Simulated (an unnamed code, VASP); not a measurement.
# LiH (rock-salt LiH, size series) in two plane-wave programs

One calculation is typed for both programs; each brings its own data sets. How far apart do they land? The structure shown is the end of the unnamed-code relaxation below.

Calculated with the unnamed code; plane waves, with VASP 6.6.1 beside it; single point at PBE.

## 1. Set-up

The cell holds 216 atoms: 108 Li and 108 H. Cell: a = 12.202 Å, b = 12.081 Å, c = 12.081 Å, α = 90.0°, β = 90.0°, γ = 90.0°. It derives from LiH (rock-salt), repeated 3×3×3. As first built, before any earlier steps moved the atoms (in the runner's words): rock-salt LiH (a = 4.083 A), 3 x 3 x 3 conventional cells; ideal positions.

## 2. The unnamed code: relaxation, PBE

The unnamed code runs on its default PAW (the set named soft_2) files.

This run makes the geometry at which the two programs are then compared.

The input, input.yaml:

```yaml
crystal:
  lattice:
    - [12.2017, 0.0, 0.0]
    - [0.0, 12.08089, 0.0]
    - [0.0, 0.0, 12.08089]
  atoms:
    - { symbol: Li, position: [0.0, 0.0, 0.0] }
    - { symbol: H, position: [0.16667, 0.0, 0.0] }
    - { symbol: Li, position: [0.0, 0.16667, 0.16667] }
    - { symbol: H, position: [0.16667, 0.16667, 0.16667] }
    - { symbol: Li, position: [0.16667, 0.0, 0.16667] }
    - { symbol: H, position: [0.0, 0.0, 0.16667] }
    - { symbol: Li, position: [0.16667, 0.16667, 0.0] }
    - { symbol: H, position: [0.0, 0.16667, 0.0] }
    - { symbol: Li, position: [0.0, 0.0, 0.33333] }
    - { symbol: H, position: [0.16667, 0.0, 0.33333] }
    - { symbol: Li, position: [0.0, 0.16667, 0.5] }
    - { symbol: H, position: [0.16667, 0.16667, 0.5] }
    - { symbol: Li, position: [0.16667, 0.0, 0.5] }
    - { symbol: H, position: [0.0, 0.0, 0.5] }
    - { symbol: Li, position: [0.16667, 0.16667, 0.33333] }
    - { symbol: H, position: [0.0, 0.16667, 0.33333] }
    - { symbol: Li, position: [0.0, 0.0, 0.66667] }
    - { symbol: H, position: [0.16667, 0.0, 0.66667] }
    - { symbol: Li, position: [0.0, 0.16667, 0.83333] }
    - { symbol: H, position: [0.16667, 0.16667, 0.83333] }
    - { symbol: Li, position: [0.16667, 0.0, 0.83333] }
    - { symbol: H, position: [0.0, 0.0, 0.83333] }
    - { symbol: Li, position: [0.16667, 0.16667, 0.66667] }
    - { symbol: H, position: [0.0, 0.16667, 0.66667] }
    - { symbol: Li, position: [0.0, 0.33333, 0.0] }
    - { symbol: H, position: [0.16667, 0.33333, 0.0] }
    - { symbol: Li, position: [0.0, 0.5, 0.16667] }
    - { symbol: H, position: [0.16667, 0.5, 0.16667] }
    - { symbol: Li, position: [0.16667, 0.33333, 0.16667] }
    - { symbol: H, position: [0.0, 0.33333, 0.16667] }
[... 180 atom lines left out ...]
    - { symbol: Li, position: [0.66667, 0.83333, 0.83333] }
    - { symbol: H, position: [0.83333, 0.83333, 0.83333] }
    - { symbol: Li, position: [0.83333, 0.66667, 0.83333] }
    - { symbol: H, position: [0.66667, 0.66667, 0.83333] }
    - { symbol: Li, position: [0.83333, 0.83333, 0.66667] }
    - { symbol: H, position: [0.66667, 0.83333, 0.66667] }
kpoints:
  mp_grid: { grid: [1, 1, 1] }
hamiltonian:
  xc: pbe
scf:
  occupations: { method: fixed }
output:
  forces: true
  eigenvalues: true
  stress: true
relax:
  f_tol: 0.05
  max_steps: 70
```

The run is started by

```console
$ dft run input.yaml --threads 4 --pin off --max-ram 8192MiB --backend cpu --events-out ev --progress --plain --runs-dir out
```

Numbers of over 12 decimals in the logs are rounded to 6 here.

The program printed:

```text
Warning: the atoms were moved onto the symmetric positions of the space group found under crystal.symmetry.tolerance 1.0e-5 (fractional; no operation is sought that the atoms, as they stand in a round, miss by more than twice it, and no atom is moved by as much as it), and the run uses the moved positions. Before a round's move an operation carried an atom to 1.40e-4 Å from where it should land, the largest such dist [...]
[...]
- { symbol: H, position: [0.333333, 0.0, 0.833333] }
    - { symbol: Li, position: [0.5, 0.166667, 0.666667] }
    - { symbol: H, position: [0.333333, 0.166667, 0.666667] }
    - { symbol: Li, position: [0.333333, 0.333333, 0.0] }
    - { symbol: H, position: [0.5, 0.333333, 0.0] }
    - { symbol: Li, position: [0.333333, 0.5, 0.166667] }
    - { symbol: H, position: [0.5, 0.5, 0.166667] }
    - { symbol: Li, position: [0.5, 0.333333, 0.166667] }
    - { symbol: H, position: [0.333333, 0.333333, 0.166667] }
    - { symbol: Li, position: [0.5, 0.5, 0.0] }
    - { symbol: H, position: [0.333333, 0.5, 0.0] }
    - { symbol: Li, position: [0.333333, 0.333333, 0.333333] }
    - { symbol: H, position: [0.5, 0.333333, 0.333333] }
    - { symbol: Li, position: [0.333333, 0.5, 0.5] }
    - { symbol: H, position: [0.5, 0.5, 0.5] }
    - { symbol: Li, position: [0.5, 0.333333, 0.5] }
    - { symbol: H, position: [0.333333, 0.333333, 0.5] }
    - { symbol: Li, position: [0.5, 0.5, 0.333333] }
    - { symbol: H, position: [0.333333, 0.5, 0.333333] }
    - { symbol: Li, position: [0.333333, 0.333333, 0.666667] }
    - { symbol: H, position: [0.5, 0.333333, 0.666667] }
    - { symbol: Li, position: [0.333333, 0.5, 0.833333] }
    - { symbol: H, position: [0.5, 0.5, 0.833333] }
    - { symbol: Li, position: [0.5, 0.333333, 0.833333] }
    - { symbol: H, position: [0.333333, 0.333333, 0.833333] }
    - { symbol: Li, position: [0.5, 0.5, 0.666667] }
    - { symbol: H, position: [0.333333, 0.5, 0.666667] }
    - { symbol: Li, position: [0.333333, 0.666667, 0.0] }
    - { symbol: H, position: [0.5, 0.666667, 0.0] }
    - { symbol: Li, position: [0.333333, 0.833333, 0.166667] }
    - { symbol: H, position: [0.5, 0.833333, 0.166667] }
    - { symbol: Li, position: [0.5, 0.666667, 0.166667] }
    - { symbol: H, position: [0.333333, 0.666667, 0.166667] }
    - { symbol: Li, position: [0.5, 0.833333, 0.0] }
    - { symbol: H, position: [0.333333, 0.833333, 0.0] }
    - { symbol: Li, position: [0.333333, 0.666667, 0.333333] }
    - { symbol: H, position: [0.5, 0.666667, 0.333333] }
    - { symbol: Li, position: [0.333333, 0.833333, 0.5] }
    - { symbol: H, position: [0.5, 0.833333, 0.5] }
    - { symbol: Li, position: [0.5, 0.666667, 0.5] }
    - { symbol: H, position: [0.333333, 0.666667, 0.5] }
    - { symbol: Li, position: [0.5, 0.833333, 0.333333] }
    - { symbol: H, position: [0.333333, 0.833333, 0.333333] }
    - { symbol: Li, position: [0.333333, 0.666667, 0.666667] }
    - { symbol: H, position: [0.5, 0.666667, 0.666667] }
    - { symbol: Li, position: [0.333333, 0.833333, 0.833333] }
    - { symbol: H, position: [0.5, 0.833333, 0.833333] }
    - { symbol: Li, position: [0.5, 0.666667, 0.833333] }
[...]
- { symbol: Li, position: [0.666667, 0.666667, 0.333333] }
    - { symbol: H, position: [0.833333, 0.666667, 0.333333] }
    - { symbol: Li, position: [0.666667, 0.833333, 0.5] }
    - { symbol: H, position: [0.833333, 0.833333, 0.5] }
    - { symbol: Li, position: [0.833333, 0.666667, 0.5] }
    - { symbol: H, position: [0.666667, 0.666667, 0.5] }
    - { symbol: Li, position: [0.833333, 0.833333, 0.333333] }
    - { symbol: H, position: [0.666667, 0.833333, 0.333333] }
    - { symbol: Li, position: [0.666667, 0.666667, 0.666667] }
    - { symbol: H, position: [0.833333, 0.666667, 0.666667] }
    - { symbol: Li, position: [0.666667, 0.833333, 0.833333] }
    - { symbol: H, position: [0.833333, 0.833333, 0.833333] }
    - { symbol: Li, position: [0.833333, 0.666667, 0.833333] }
    - { symbol: H, position: [0.666667, 0.666667, 0.833333] }
    - { symbol: Li, position: [0.833333, 0.833333, 0.666667] }
    - { symbol: H, position: [0.666667, 0.833333, 0.666667] }
```

The job ended after 45 s (4 threads of Arm Neoverse N1, shared host; peak memory 2.1 GiB).

## 3. VASP: single point, PBE

The same cell, functional and mesh now go to VASP, with its own data sets.

Lines of VASP's logs that name or quote its potential files are left out.

The input, INCAR:

```
SYSTEM = LiH
PREC = Accurate
ENCUT = 750
EDIFF = 1E-06
NELM = 120
ISMEAR = 0
SIGMA = 0.01
LREAL = Auto
ALGO = Normal
GGA = PE
NBANDS = 367
LORBIT = 11
LWAVE = .FALSE.
LCHARG = .FALSE.
ISIF = 2
LASPH = .TRUE.
GGA_COMPAT = .FALSE.
EFERMI = MIDGAP
```

The input, POSCAR:

```
LiH
1.0
   12.2017000000      0.0000000000      0.0000000000
    0.0000000000     12.0808900000      0.0000000000
    0.0000000000      0.0000000000     12.0808900000
Li H
108 108
Direct
    0.0000000000      0.0000000000      0.0000000000
    0.0000000000      0.1666700000      0.1666700000
    0.1666700000      0.0000000000      0.1666700000
    0.1666700000      0.1666700000      0.0000000000
    0.0000000000      0.0000000000      0.3333300000
    0.0000000000      0.1666700000      0.5000000000
    0.1666700000      0.0000000000      0.5000000000
    0.1666700000      0.1666700000      0.3333300000
    0.0000000000      0.0000000000      0.6666700000
    0.0000000000      0.1666700000      0.8333300000
    0.1666700000      0.0000000000      0.8333300000
    0.1666700000      0.1666700000      0.6666700000
    0.0000000000      0.3333300000      0.0000000000
    0.0000000000      0.5000000000      0.1666700000
    0.1666700000      0.3333300000      0.1666700000
    0.1666700000      0.5000000000      0.0000000000
    0.0000000000      0.3333300000      0.3333300000
    0.0000000000      0.5000000000      0.5000000000
    0.1666700000      0.3333300000      0.5000000000
    0.1666700000      0.5000000000      0.3333300000
    0.0000000000      0.3333300000      0.6666700000
    0.0000000000      0.5000000000      0.8333300000
    0.1666700000      0.3333300000      0.8333300000
    0.1666700000      0.5000000000      0.6666700000
    0.0000000000      0.6666700000      0.0000000000
    0.0000000000      0.8333300000      0.1666700000
    0.1666700000      0.6666700000      0.1666700000
    0.1666700000      0.8333300000      0.0000000000
    0.0000000000      0.6666700000      0.3333300000
    0.0000000000      0.8333300000      0.5000000000
[... 180 atom lines left out ...]
    0.6666700000      0.6666700000      0.5000000000
    0.6666700000      0.8333300000      0.3333300000
    0.8333300000      0.6666700000      0.6666700000
    0.8333300000      0.8333300000      0.8333300000
    0.6666700000      0.6666700000      0.8333300000
    0.6666700000      0.8333300000      0.6666700000
```

The input, KPOINTS:

```
Automatic mesh
0
Gamma
1 1 1
0 0 0
```

The projector-augmented-wave data sets are Li_sv and H (PBE family, release 64).

The run is started by

```console
$ export OMP_NUM_THREADS=3
$ mpirun -np 1 vasp_gam
```

The program printed:

```text
[banner, memory and clock lines left out]
running    1 mpi-ranks, on    1 nodes
[...]
Offloading initialized ...    1 GPUs detected
[...]
LDA part: xc-table for (Slater+PW92), standard interpolation
 POSCAR, INCAR and KPOINTS ok, starting setup
[...]
entering main loop
       N       E                     dE             d eps       ncg     rms          rms(c)
DAV:   1     0.431150689234E+04    0.43115E+04   -0.23903E+05   750   0.165E+03
DAV:   2     0.138512409662E+03   -0.41730E+04   -0.36211E+04   782   0.449E+02
DAV:   3    -0.517638396452E+03   -0.65615E+03   -0.64280E+03  1116   0.132E+02
DAV:   4    -0.666901672810E+03   -0.14926E+03   -0.14751E+03  1260   0.561E+01
[...]
DAV:  14    -0.659234948131E+03    0.97815E-04   -0.66951E-05   868   0.201E-02    0.955E-03
DAV:  15    -0.659234943755E+03    0.43756E-05   -0.26856E-05   980   0.769E-03    0.929E-03
DAV:  16    -0.659234944363E+03   -0.60796E-06   -0.11385E-06   500   0.332E-03
   1 F= -.65923494E+03 E0= -.65923494E+03  d E =0.000000E+00
```

From OUTCAR (step 3):

```text
  FREE ENERGIE OF THE ION-ELECTRON SYSTEM (eV)
  ---------------------------------------------------
  free  energy   TOTEN  =      -659.2349443633 eV

  energy  without entropy=     -659.2349443633  energy(sigma->0) =     -659.23494436

[... 1 further part left out ...]
```

The run ends at a pressure of -0.55 GPa, with forces up to 0.025 eV/Å.

## 4. Side by side

Known differences besides the potentials themselves: fixed occupations in the unnamed code, narrow Gaussian smearing in VASP; the unnamed code takes its cutoff from its data sets, VASP runs at 750 eV. Total energies have different zeros and are not compared.

Compared:

| quantity | unnamed code | VASP | difference |
| --- | --- | --- | --- |
| pressure (GPa) | -0.38 | -0.55 | +0.17 |
| gap on the k mesh (eV) | 2.873 | 2.869 | +0.005 |

At this near-relaxed geometry the largest component of a force difference is 25 meV/Å. A gap on the mesh is an upper bound, since the band edges may lie between its points.

## 5. Summary of results

```yaml
difference_in_gap_on_the_k_mesh_single_point_pbe: 0.0047 eV
r_m_s_force_difference_single_point_pbe: 8.2 meV/Å
```

What this shows: The r.m.s. force difference is 8.2 meV/Å (single point, PBE), within the 12 meV/Å picked in this series as the mark of a large difference. VASP runs on this material, other cells of it included, that failed, so that no pair exists: single point, PBE (refused). 1 further run of this series is not shown here. Such differences can come from data sets, numerical settings and the points named under the comparisons, not from the functional's error against experiment.

## A fault in the set-up: projectors in real space

The input of VASP's single point in step 3 has LREAL = Auto at a cutoff of 750 eV. Projectors in real space are an approximation, made from tables in the data sets that end at a certain wave vector.

The rerun applies the projectors in reciprocal space. Changes to INCAR:

```diff
-LREAL = Auto
+LREAL = .FALSE.
```

VASP rounds the bands to 384 for these ranks. Started by `mpirun -np 32 vasp_gam`, it ends with:

```text
DAV:  16    -0.659250725083E+03   -0.15633E-05   -0.19573E-07   480   0.138E-03    0.137E-03
DAV:  17    -0.659250728177E+03   -0.30944E-05   -0.86807E-07   608   0.103E-03    0.111E-03
DAV:  18    -0.659250727807E+03    0.37036E-06   -0.20095E-07   480   0.744E-04
   1 F= -.65925073E+03 E0= -.65925073E+03  d E =0.000000E+00
```

The runs side by side:

| run | LREAL | energy (eV) | gap (eV) | pressure (GPa) | largest force (eV/Å) |
| --- | --- | --- | --- | --- | --- |
| first run | Auto | -659.2349 | 2.869 | -0.55 | 0.025 |
| rerun | off | -659.2507 | 2.869 | -0.57 | 0.000 |

The first run was on 1 × NVIDIA H100 80GB HBM3 (shared with other runs) with 1 MPI rank × 3 threads of AMD EPYC 7R13 (Zen 3), shared host. The rerun used another build of VASP 6.6.1, on 32 MPI ranks of AMD EPYC (Zen 4) in a virtual machine, shared host.

The largest force goes from 0.025 to 0.000 eV/Å. Single force components change by up to 0.024 eV/Å. The new values replace the first ones. The other numbers above are still those of the first settings.

Beside the unnamed code, whose run is unchanged (differences are the unnamed code less VASP):

| quantity | unnamed code | VASP, first | VASP, rerun | difference, first | difference, rerun |
| --- | --- | --- | --- | --- | --- |
| gap (eV) | 2.873 | 2.869 | 2.869 | +0.005 | +0.005 |
| pressure (GPa) | -0.38 | -0.55 | -0.57 | +0.17 | +0.18 |

The r.m.s. difference from the unnamed code's forces goes from 8.2 to 0.14 meV/Å.

[Lines on the potential files, build, host, timing and source positions are cut from VASP's logs without a mark.]

[Logs are printed without paths, hosts, clocks, repeated set-up lines and the standing remarks that a program may print on its own settings, such as how far it seeks lower states.]

[Hosts, paths, dates, database ids (printed as entryN), source tags and the programs' standing remarks are cut or masked in the printed files.]
